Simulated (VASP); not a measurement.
Crystal: AlP5.

```
Al P
1.0
     3.23813    0.00000    0.00000
    -1.61906    2.80430    0.00000
     0.00000    0.00000   15.67590
Al P
1 5
Direct
  0.00000 0.00000 0.00000
  0.33333 0.66667 0.82060
  0.00000 0.00000 0.66375
  0.33333 0.66667 0.50000
  0.00000 0.00000 0.33625
  0.33333 0.66667 0.17940
```

The cell was generated, and may not be a known phase.

```yaml
Program: VASP 6.6.1
Task: relaxation of cell and atoms
Functional: PBE
Potentials_or_basis: VASP PAW PBE potentials, release 64 (Al, P)
Cutoff: 600 eV
k_mesh: 6 × 6 × 1
Occupations: gaussian, width 0.1 eV
Spin: no spin polarisation
```

At the start: pressure -16.1 GPa; volume 23.72 Å³/atom.

Question: How do energy, volume and symmetry change on relaxing?

Answer: Over 23 steps the energy falls by 722.3 meV/atom and the volume is 14.77 Å³/atom (-37.7 %); space group P-6m2 (No. 187, to 0.1 Å) before and after.

Step by step:
```tsv
step	energy change (eV)	largest force (eV/Å)	pressure (GPa)	volume (Å³)
1	0.0000	0.4741	-16.13	142.35
2	-3.8545	0.4502	-7.90	98.58
3	-4.1725	0.6639	-0.68	89.22
4	-4.1753	0.6939	0.36	88.23
5	-4.2169	0.2113	2.83	86.61
6	-4.2603	0.2471	1.56	87.31
7	-4.2714	0.1712	-0.38	89.03
8	-4.2714	0.1714	-0.38	89.02
9	-4.2753	0.1606	-0.33	88.91
10	-4.2859	0.1325	-0.20	88.58
11	-4.3012	0.0872	0.21	87.92
12	-4.2765	0.1339	1.95	86.59
13	-4.3039	0.0626	0.45	87.65
14	-4.3042	0.0584	0.63	87.49
15	-4.3181	0.1207	-0.07	88.18
16	-4.3182	0.1209	-0.10	88.20
17	-4.3225	0.1216	-0.05	88.07
18	-4.3241	0.1168	-0.09	88.12
19	-4.3268	0.0999	0.10	88.00
20	-4.3307	0.0512	0.70	87.63
21	-4.3328	0.0466	0.35	88.02
22	-4.3336	0.0435	-0.09	88.53
23	-4.3340	0.0392	-0.15	88.61
```

Final structure:
```
Al P
1.0
     2.73404    0.00000    0.00000
    -1.36702    2.36775    0.00000
     0.00000    0.00000   13.68858
Al P
1 5
Direct
  0.00000 0.00000 0.00000
  0.33333 0.66667 0.83614
  0.00000 0.00000 0.66228
  0.33333 0.66667 0.50000
  0.00000 0.00000 0.33772
  0.33333 0.66667 0.16386
```

Caveat: the k points lie up to 0.46 Å⁻¹ apart in the final cell; the volume moved by over 15 % at a fixed basis, so the end points are rough; the highest band isn't always empty, so the run may have too few bands.

Time and hardware: the PBE cell relaxation behind this (6 atoms in its input) needed 21 min (wall time) on one MPI rank of Intel Xeon 6975P-C (Granite Rapids). The command was `mpirun -np 1 vasp_std > vasp.out`. The host was shared, so the time is rough.

Refining the calculation:

The output of the VASP run above holds a warning:

```
Your highest band is occupied at some k-points! Unless you are
performing a calculation for an insulator or semiconductor, without
unoccupied bands, you have included TOO FEW BANDS!! Please increase
the parameter NBANDS in file INCAR to ensure that the highest band
is unoccupied at all k-points. It is always recommended to include
a few unoccupied bands to accelerate the convergence of
molecular-dynamics runs (even for insulators or semiconductors),
since the presence of unoccupied bands improves wavefunction
prediction and helps to suppress 'band-crossings'.
```

With 18 bands the highest one wasn't always empty. A run without an empty band can't tell whether further states should be occupied, and if they should, its results are off.

So the calculation was run again with this line in the INCAR, all else as before:

```
NBANDS = 26
```

The warning no longer appears.

|  | first run | second run |
| --- | --- | --- |
| energy per atom, σ → 0 (eV) | -4.4971 | -4.5022 |
| relaxed volume per atom (Å³) | 14.77 | 14.62 |
| relaxed length of the first cell vector (Å) | 2.734 | 2.723 |

With the change the energy per atom falls by 0.0051 eV and the relaxed volume per atom shrinks by 0.15 Å³ (1.0 %). A relaxation stops anywhere within its force threshold, so in a soft cell part of that change may come from there. As far as this setting goes, the second run's values are the better ones. But the second run ends far from its input cell, whose plane waves it kept, so it should be relaxed again from there. The other settings and the input cell are as before, and weren't tested.

Both runs used VASP 6.6.1, the later one in a build with local bug fixes that don't change this comparison. The second took 8.7 min on one core of an Intel Xeon Platinum 8375C, on a shared host.
